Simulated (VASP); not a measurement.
# Which face does Mo expose?, part 4 of 6

How do surface energy, work function and relaxation of Mo depend on the face?

VASP 6.6.1; PBEsol; plane waves and PAW (Mo).

So far. Step 4 (Relaxing the slab, 7 atoms, face Mo(110)): The run ended after 10 ionic steps, 0.077 eV below its first step, once the forces on the free atoms met EDIFFG = -0.03. Step 5 (Vacuum level and density of states, 7 atoms, face …): The vacuum level lies 4.64 eV above the Fermi level at the upper face; both faces agree, as the slab has next to no dipole.

### Step 6. Relaxing the slab, 9 atoms, face Mo(100)

System of this step: Mo(100). The cell holds 9 atoms: 9 Mo. Cell: a = 3.122 Å, b = 3.122 Å, c = 27.487 Å, α = 90.0°, β = 90.0°, γ = 90.0°. It derives from Mo. 9 layers of bcc Mo, cut at this functional's lattice. Vacuum lies along c.

The input, INCAR:

```
SYSTEM = Mo
PREC = Normal
ENCUT = 320
EDIFF = 1E-05
NELM = 120
ISMEAR = 1
SIGMA = 0.15
LREAL = .FALSE.
ALGO = Fast
GGA = PS
NBANDS = 36
LASPH = .TRUE.
LORBIT = 11
LWAVE = .FALSE.
LCHARG = .FALSE.
KPAR = 4
IBRION = 2
NSW = 40
ISIF = 2
EDIFFG = -0.03
POTIM = 0.4
MAXMIX = 40
```

The input, POSCAR:

```
Mo
1.0
    3.1216617142      0.0000000000      0.0000000000
    0.0000000000      3.1216617142      0.0000000000
    0.0000000000      0.0000000000     27.4866468568
Mo
9
Direct
    0.0000000000      0.0000000000      0.2728597600
    0.5000000000      0.5000000000      0.3296448200
    0.0000000000      0.0000000000      0.3864298800
    0.5000000000      0.5000000000      0.4432149400
    0.0000000000      0.0000000000      0.5000000000
    0.5000000000      0.5000000000      0.5567850600
    0.0000000000      0.0000000000      0.6135701200
    0.5000000000      0.5000000000      0.6703551800
    0.0000000000      0.0000000000      0.7271402400
```

The input, KPOINTS:

```
Automatic mesh
0
Gamma
10 10 1
0 0 0
```

The projector-augmented-wave data sets are Mo (PBE family, release 64).

Launch:

```
$ mpirun -np 4 vasp_std
```

The log of the run:

```text
[banner, memory and clock lines left out]
running    4 mpi-ranks, on    1 nodes
 distrk:  each k-point on    1 cores,    4 groups
 distr:  one band on    1 cores,    1 groups

 POSCAR found type information on POSCAR Mo
 POSCAR found :  1 types and       9 ions
 [... a notice as in an earlier step ...]

 LDA part: xc-table for (Slater+PW92), standard interpolation
 POSCAR, INCAR and KPOINTS ok, starting setup
 FFT: planning ... GRIDC
 FFT: planning ... GRID_SOFT
 FFT: planning ... GRID
 WAVECAR not read
 entering main loop
       N       E                     dE             d eps       ncg     rms          rms(c)
DAV:   1     0.185571043967E+03    0.18557E+03   -0.17110E+04  1512   0.844E+02
DAV:   2    -0.851702977157E+02   -0.27074E+03   -0.25476E+03  1944   0.221E+02
DAV:   3    -0.109786902534E+03   -0.24617E+02   -0.23732E+02  2252   0.590E+01
DAV:   4    -0.111211598943E+03   -0.14247E+01   -0.13851E+01  2360   0.135E+01
DAV:   5    -0.111278544237E+03   -0.66945E-01   -0.65845E-01  2460   0.263E+00    0.448E+01
RMM:   6    -0.133936237614E+03   -0.22658E+02   -0.17146E+02  2250   0.346E+01    0.268E+01
RMM:   7    -0.153329814885E+03   -0.19394E+02   -0.17496E+02  1968   0.359E+01    0.286E+01
RMM:   8    -0.105224186122E+03    0.48106E+02   -0.57645E+01  1697   0.250E+01    0.112E+01
RMM:   9    -0.101971453986E+03    0.32527E+01   -0.97307E+00  1751   0.113E+01    0.597E+00
RMM:  10    -0.101757607242E+03    0.21385E+00   -0.38190E+00  1910   0.562E+00    0.432E+00
RMM:  11    -0.101708494378E+03    0.49113E-01   -0.80225E-01  2092   0.253E+00    0.378E+00
RMM:  12    -0.101687914825E+03    0.20580E-01   -0.15074E-01  2153   0.940E-01    0.362E+00
RMM:  13    -0.101685294866E+03    0.26200E-02   -0.20637E-01  1787   0.142E+00    0.333E+00
RMM:  14    -0.101528873288E+03    0.15642E+00   -0.26108E-01  1749   0.175E+00    0.167E+00
RMM:  15    -0.101507361410E+03    0.21512E-01   -0.36992E-01  1930   0.153E+00    0.115E+00
RMM:  16    -0.101494921405E+03    0.12440E-01   -0.37298E-02  2018   0.641E-01    0.919E-01
RMM:  17    -0.101503933810E+03   -0.90124E-02   -0.25723E-02  2038   0.372E-01    0.101E+00
RMM:  18    -0.101501263054E+03    0.26708E-02   -0.30912E-01  2432   0.118E+00    0.102E+00
RMM:  19    -0.101477502893E+03    0.23760E-01   -0.45758E-02  1910   0.529E-01    0.349E-01
RMM:  20    -0.101477686628E+03   -0.18374E-03   -0.18355E-02  2036   0.318E-01    0.174E-01
RMM:  21    -0.101477550728E+03    0.13590E-03   -0.21861E-03  1642   0.178E-01    0.172E-01
RMM:  22    -0.101477112151E+03    0.43858E-03   -0.14110E-03  1805   0.126E-01    0.591E-02
RMM:  23    -0.101477120218E+03   -0.80668E-05   -0.11425E-03  1997   0.808E-02    0.320E-02
RMM:  24    -0.101477108477E+03    0.11741E-04   -0.13870E-04  1586   0.440E-02    0.161E-02
RMM:  25    -0.101477122584E+03   -0.14107E-04   -0.15101E-04  1553   0.331E-02    0.293E-02
RMM:  26    -0.101477142849E+03   -0.20265E-04   -0.32578E-05  1081   0.176E-02    0.289E-02
RMM:  27    -0.101477152065E+03   -0.92158E-05   -0.10679E-05   962   0.128E-02
   1 F= -.10147715E+03 E0= -.10147199E+03  d E =-.101477E+03
 curvature:   0.00 expect dE= 0.000E+00 dE for cont linesearch  0.000E+00
 trial: gam= 0.00000 g(F)=  0.352E+00 g(S)=  0.000E+00 ort = 0.000E+00 (trialstep = 0.100E+01)
 search vector abs. value=  0.352E+00
 bond charge predicted
       N       E                     dE             d eps       ncg     rms          rms(c)
DAV:   1    -0.101721918523E+03   -0.24478E+00   -0.40515E+01  1512   0.262E+01    0.171E+00
RMM:   2    -0.102012693667E+03   -0.29078E+00   -0.98933E-01  1748   0.322E+00    0.275E+00
RMM:   3    -0.101746853687E+03    0.26584E+00   -0.64814E-01  1719   0.256E+00    0.130E+00
RMM:   4    -0.101758728728E+03   -0.11875E-01   -0.17967E-01  2016   0.108E+00    0.126E+00
RMM:   5    -0.101734816121E+03    0.23913E-01   -0.79211E-02  1769   0.879E-01    0.380E-01
RMM:   6    -0.101738056722E+03   -0.32406E-02   -0.36105E-02  1998   0.461E-01    0.327E-01
RMM:   7    -0.101735516427E+03    0.25403E-02   -0.74777E-03  1723   0.268E-01    0.190E-01
RMM:   8    -0.101735752344E+03   -0.23592E-03   -0.59135E-03  1989   0.178E-01    0.154E-01
RMM:   9    -0.101736181830E+03   -0.42949E-03   -0.12980E-03  2018   0.882E-02    0.177E-01
RMM:  10    -0.101735782879E+03    0.39895E-03   -0.19769E-04  1635   0.505E-02    0.108E-01
RMM:  11    -0.101735652801E+03    0.13008E-03   -0.30909E-04  1766   0.399E-02    0.574E-02
RMM:  12    -0.101735661760E+03   -0.89596E-05   -0.33948E-05  1120   0.189E-02
   2 F= -.10173566E+03 E0= -.10173170E+03  d E =-.258510E+00
[... from here on, the cycles between the ionic steps are left out ...]
   3 F= -.10180142E+03 E0= -.10180159E+03  d E =-.324272E+00
   4 F= -.10180141E+03 E0= -.10180133E+03  d E =-.324257E+00
   5 F= -.10181497E+03 E0= -.10181522E+03  d E =-.135616E-01
   6 F= -.10181777E+03 E0= -.10181811E+03  d E =-.163591E-01
   7 F= -.10182256E+03 E0= -.10182322E+03  d E =-.478864E-02
   8 F= -.10183193E+03 E0= -.10183351E+03  d E =-.141650E-01
   9 F= -.10182614E+03 E0= -.10182875E+03  d E =-.837703E-02
  10 F= -.10183378E+03 E0= -.10183580E+03  d E =-.160098E-01
  11 F= -.10183578E+03 E0= -.10183849E+03  d E =-.199764E-02
 trial-energy change:   -0.001998  1 .order   -0.001872   -0.006717    0.002972
 step:   1.8299(harm=  1.7885)  dis= 0.01493  next Energy=  -101.836204 (dE=-0.243E-02)
 bond charge predicted
       N       E                     dE             d eps       ncg     rms          rms(c)
DAV:   1    -0.101836228965E+03   -0.46245E-03   -0.27577E-01  1528   0.221E+00    0.940E-02
RMM:   2    -0.101836147785E+03    0.81180E-04   -0.11975E-03  1570   0.187E-01    0.843E-03
RMM:   3    -0.101836199161E+03   -0.51375E-04   -0.49296E-04  1865   0.602E-02    0.622E-03
RMM:   4    -0.101836204254E+03   -0.50930E-05   -0.57505E-05  1182   0.234E-02
  12 F= -.10183620E+03 E0= -.10183871E+03  d E =-.242661E-02
 curvature:  -1.52 expect dE=-0.623E-04 dE for cont linesearch -0.301E-06
 trial: gam= 0.02374 g(F)=  0.411E-04 g(S)=  0.000E+00 ort = 0.297E-04 (trialstep = 0.243E+01)
 search vector abs. value=  0.450E-04
 reached required accuracy - stopping structural energy minimisation
```

Elapsed: 5.1 min, on 4 MPI ranks of AMD EPYC 7571, shared host; peak memory 0.77 GiB.

OUTCAR, selected parts (step 6):

```text
   k-points           NKPTS =     21   k-points in BZ     NKDIM =     21   number of bands    NBANDS=     36

   ENCUT  =  320.0 eV  23.52 Ry    4.85 a.u.   4.55  4.55 40.09*2*pi/ulx,y,z

   NELECT =      54.0000    total number of electrons

 E-fermi :   1.6364

 k-point     1 :       0.0000    0.0000    0.0000
  band No.  band energies     occupation
    ...
     27       1.3813      2.03708
     28       1.3813      2.03708
     29       1.6015      1.38157
     30       1.6045      1.35081
     31       1.6705      0.62575
     32       1.8324     -0.06907
     33       2.0905     -0.00016
     34       2.0905     -0.00016
     35       2.6939     -0.00000
     36       2.8033     -0.00000

  Total       -3.1342033     -3.1342033     -0.5639425      0.0000000      0.0000000     -0.0000000
  in kB      -18.7475410    -18.7475410     -3.3732767      0.0000000      0.0000000     -0.0000000
  external PRESSURE =     -13.6227862 kB  Pullay stress =       0.0000000 kB

 POSITION                                       TOTAL-FORCE (eV/Angst)
 -----------------------------------------------------------------------------------
      0.00000      0.00000      7.68550        -0.000000     -0.000000     -0.004781
      1.56083      1.56083      9.03048         0.000000      0.000000      0.016139
      0.00000      0.00000     10.64295         0.000000     -0.000000      0.005023
      1.56083      1.56083     12.19198        -0.000000     -0.000000     -0.014948
      0.00000      0.00000     13.74332        -0.000000     -0.000000      0.000000
      1.56083      1.56083     15.29467        -0.000000     -0.000000      0.014948
      0.00000      0.00000     16.84369        -0.000000     -0.000000     -0.005023
      1.56083      1.56083     18.45617        -0.000000      0.000000     -0.016139
      0.00000      0.00000     19.80115        -0.000000      0.000000      0.004781
 -----------------------------------------------------------------------------------
    total drift:                                0.000000      0.000000      0.000000

  FREE ENERGIE OF THE ION-ELECTRON SYSTEM (eV)
  ---------------------------------------------------
  free  energy   TOTEN  =      -101.8362042536 eV

  energy  without entropy=     -101.8437341431  energy(sigma->0) =     -101.83871422

[... 1 part as in an earlier step ...]

[... 15 further parts left out ...]
```

CONTCAR:

```
Mo
   1.00000000000000
     3.1216617142000000    0.0000000000000000    0.0000000000000000
     0.0000000000000000    3.1216617142000000    0.0000000000000000
     0.0000000000000000    0.0000000000000000   27.4866468568000002
  Mo
     9
Direct
     0.0000000000000000    0.0000000000000000    0.2796083456034680
     0.5000000000000000    0.5000000000000000    0.3285405468660244
     0.0000000000000000    0.0000000000000000    0.3872045153681532
     0.5000000000000000    0.5000000000000000    0.4435599841071907
     0.0000000000000000    0.0000000000000000    0.5000000000000000
     0.5000000000000000    0.5000000000000000    0.5564400158928092
     0.0000000000000000    0.0000000000000000    0.6127954846318467
     0.5000000000000000    0.5000000000000000    0.6714594531339756
     0.0000000000000000    0.0000000000000000    0.7203916543965320
```

The run keeps the 16 symmetry operations of its start, so it cannot find a distortion of lower symmetry.

Relaxation path:

```tsv
step	energy less that of the first step (eV)	largest force (eV/Å)
1	0.0000	1.6054
2	-0.2585	0.8863
3	-0.3243	0.3269
4	-0.3243	0.3183
5	-0.3378	0.1640
6	-0.3406	0.1533
7	-0.3454	0.1242
8	-0.3548	0.1372
9	-0.3490	0.2481
10	-0.3566	0.1652
11	-0.3586	0.0675
12	-0.3591	0.0161
```

The atoms that moved most (Å):

```tsv
atom	dx	dy	dz	length
Mo1	0.000	0.000	0.185	0.185
Mo9	0.000	0.000	-0.185	0.185
Mo2	0.000	0.000	-0.030	0.030
Mo8	0.000	0.000	0.030	0.030
Mo7	0.000	0.000	-0.021	0.021
Mo3	0.000	0.000	0.021	0.021
Mo6	0.000	0.000	-0.009	0.009
Mo4	0.000	0.000	0.009	0.009
```

Final coordinates:

```
Mo
1.0
     3.12166    0.00000    0.00000
     0.00000    3.12166    0.00000
     0.00000    0.00000   27.48665
Mo
9
Direct
  0.00000 0.00000 0.27961
  0.50000 0.50000 0.32854
  0.00000 0.00000 0.38720
  0.50000 0.50000 0.44356
  0.00000 0.00000 0.50000
  0.50000 0.50000 0.55644
  0.00000 0.00000 0.61280
  0.50000 0.50000 0.67146
  0.00000 0.00000 0.72039
```

Numbers from this step:

```
electronic cycles       : 111
electrons               : 54
free energy (TOTEN)     : -101.8362 eV
energy at zero smearing : -101.8387 eV
Fermi energy            : 1.636 eV
```

The run ended after 12 ionic steps, 0.359 eV below its first step, once the forces on the free atoms met EDIFFG = -0.03.

### Rerun: too few bands

The run discussed here is from an earlier part, so its input isn't shown above.

The log of the work-function run of Mo at PBEsol with 7 atoms has this warning:

```text
 -----------------------------------------------------------------------------
|                                                                             |
|               ----> ADVICE to this user running VASP <----                  |
|                                                                             |
|     Your highest band is occupied at some k-points! Unless you are          |
|     performing a calculation for an insulator or semiconductor, without     |
|     unoccupied bands, you have included TOO FEW BANDS!! Please increase     |
|     the parameter NBANDS in file INCAR to ensure that the highest band      |
|     is unoccupied at all k-points. It is always recommended to include      |
|     a few unoccupied bands to accelerate the convergence of                 |
|     molecular-dynamics runs (even for insulators or semiconductors),        |
|     since the presence of unoccupied bands improves wavefunction            |
|     prediction and helps to suppress 'band-crossings'.                      |
|                                                                             |
 -----------------------------------------------------------------------------
```

With 28 bands, the top one holds electrons at some k points. With no empty band above it, the run can't tell whether further states should hold some too. If they should, the Fermi level and all that follows from it are off.

The log of the same run has this warning:

```text
 -----------------------------------------------------------------------------
|                                                                             |
|           W    W    AA    RRRRR   N    N  II  N    N   GGGG   !!!           |
|           W    W   A  A   R    R  NN   N  II  NN   N  G    G  !!!           |
|           W    W  A    A  R    R  N N  N  II  N N  N  G       !!!           |
|           W WW W  AAAAAA  RRRRR   N  N N  II  N  N N  G  GGG   !            |
|           WW  WW  A    A  R   R   N   NN  II  N   NN  G    G                |
|           W    W  A    A  R    R  N    N  II  N    N   GGGG   !!!           |
|                                                                             |
|     Did not find any points to average over, which means that no vacuum     |
|     field-free region was found. Please increase the size of  your cell     |
|     in the dimension of the dipole correction to obtain accurate            |
|     workfunction values.                                                    |
|                                                                             |
 -----------------------------------------------------------------------------
```

Levels are measured from the potential in the vacuum, so it has to be flat there. Widening the vacuum shows whether it was wide enough.

The rerun has more bands and has 16 Å more vacuum, with the slab unchanged. Changes to INCAR:

```diff
-NBANDS = 28
+NBANDS = 48
```

Before and after:

| run | bands | cell height (Å) | work function, upper face (eV) | wall time |
| --- | --- | --- | --- | --- |
| first run | 28 | 28.2 | 4.644 | 3.6 min |
| the same again | 28 | 28.2 | 4.644 | 36 s |
| test | 40 | 36.2 | 4.645 | 54 s |
| rerun | 48 | 44.2 | 4.645 | 70 s |

The last two rows agree within 0.001 eV, so these results are converged in these settings to about that. The warning on the bands is gone from the rerun's log. The rerun's log still has the warning on the vacuum. The first run was on 4 MPI ranks of AMD EPYC 7571, shared host. The new runs used another build of VASP 6.6.1, on 4 MPI ranks of AMD EPYC (Zen 4) in a virtual machine, shared host.

The work function at the upper face goes from 4.644 to 4.645 eV (0.0 %). The other numbers above are still those of the first settings.

(Continued in part 5 of 6.)

[Lines on the potential files, build, host, timing and source positions are cut from VASP's logs without a mark.]

[Logs are printed without paths, hosts, clocks, repeated set-up lines and the standing remarks that a program may print on its own settings, such as how far it seeks lower states.]

[Hosts, paths, dates, database ids (printed as entryN), source tags and the programs' standing remarks are cut or masked in the printed files.]

[Runs that stopped without an error message from VASP are left out.]

[In band tables of VASP the shares of atoms and orbitals are scaled to a sum of 1 inside the atoms' spheres.]
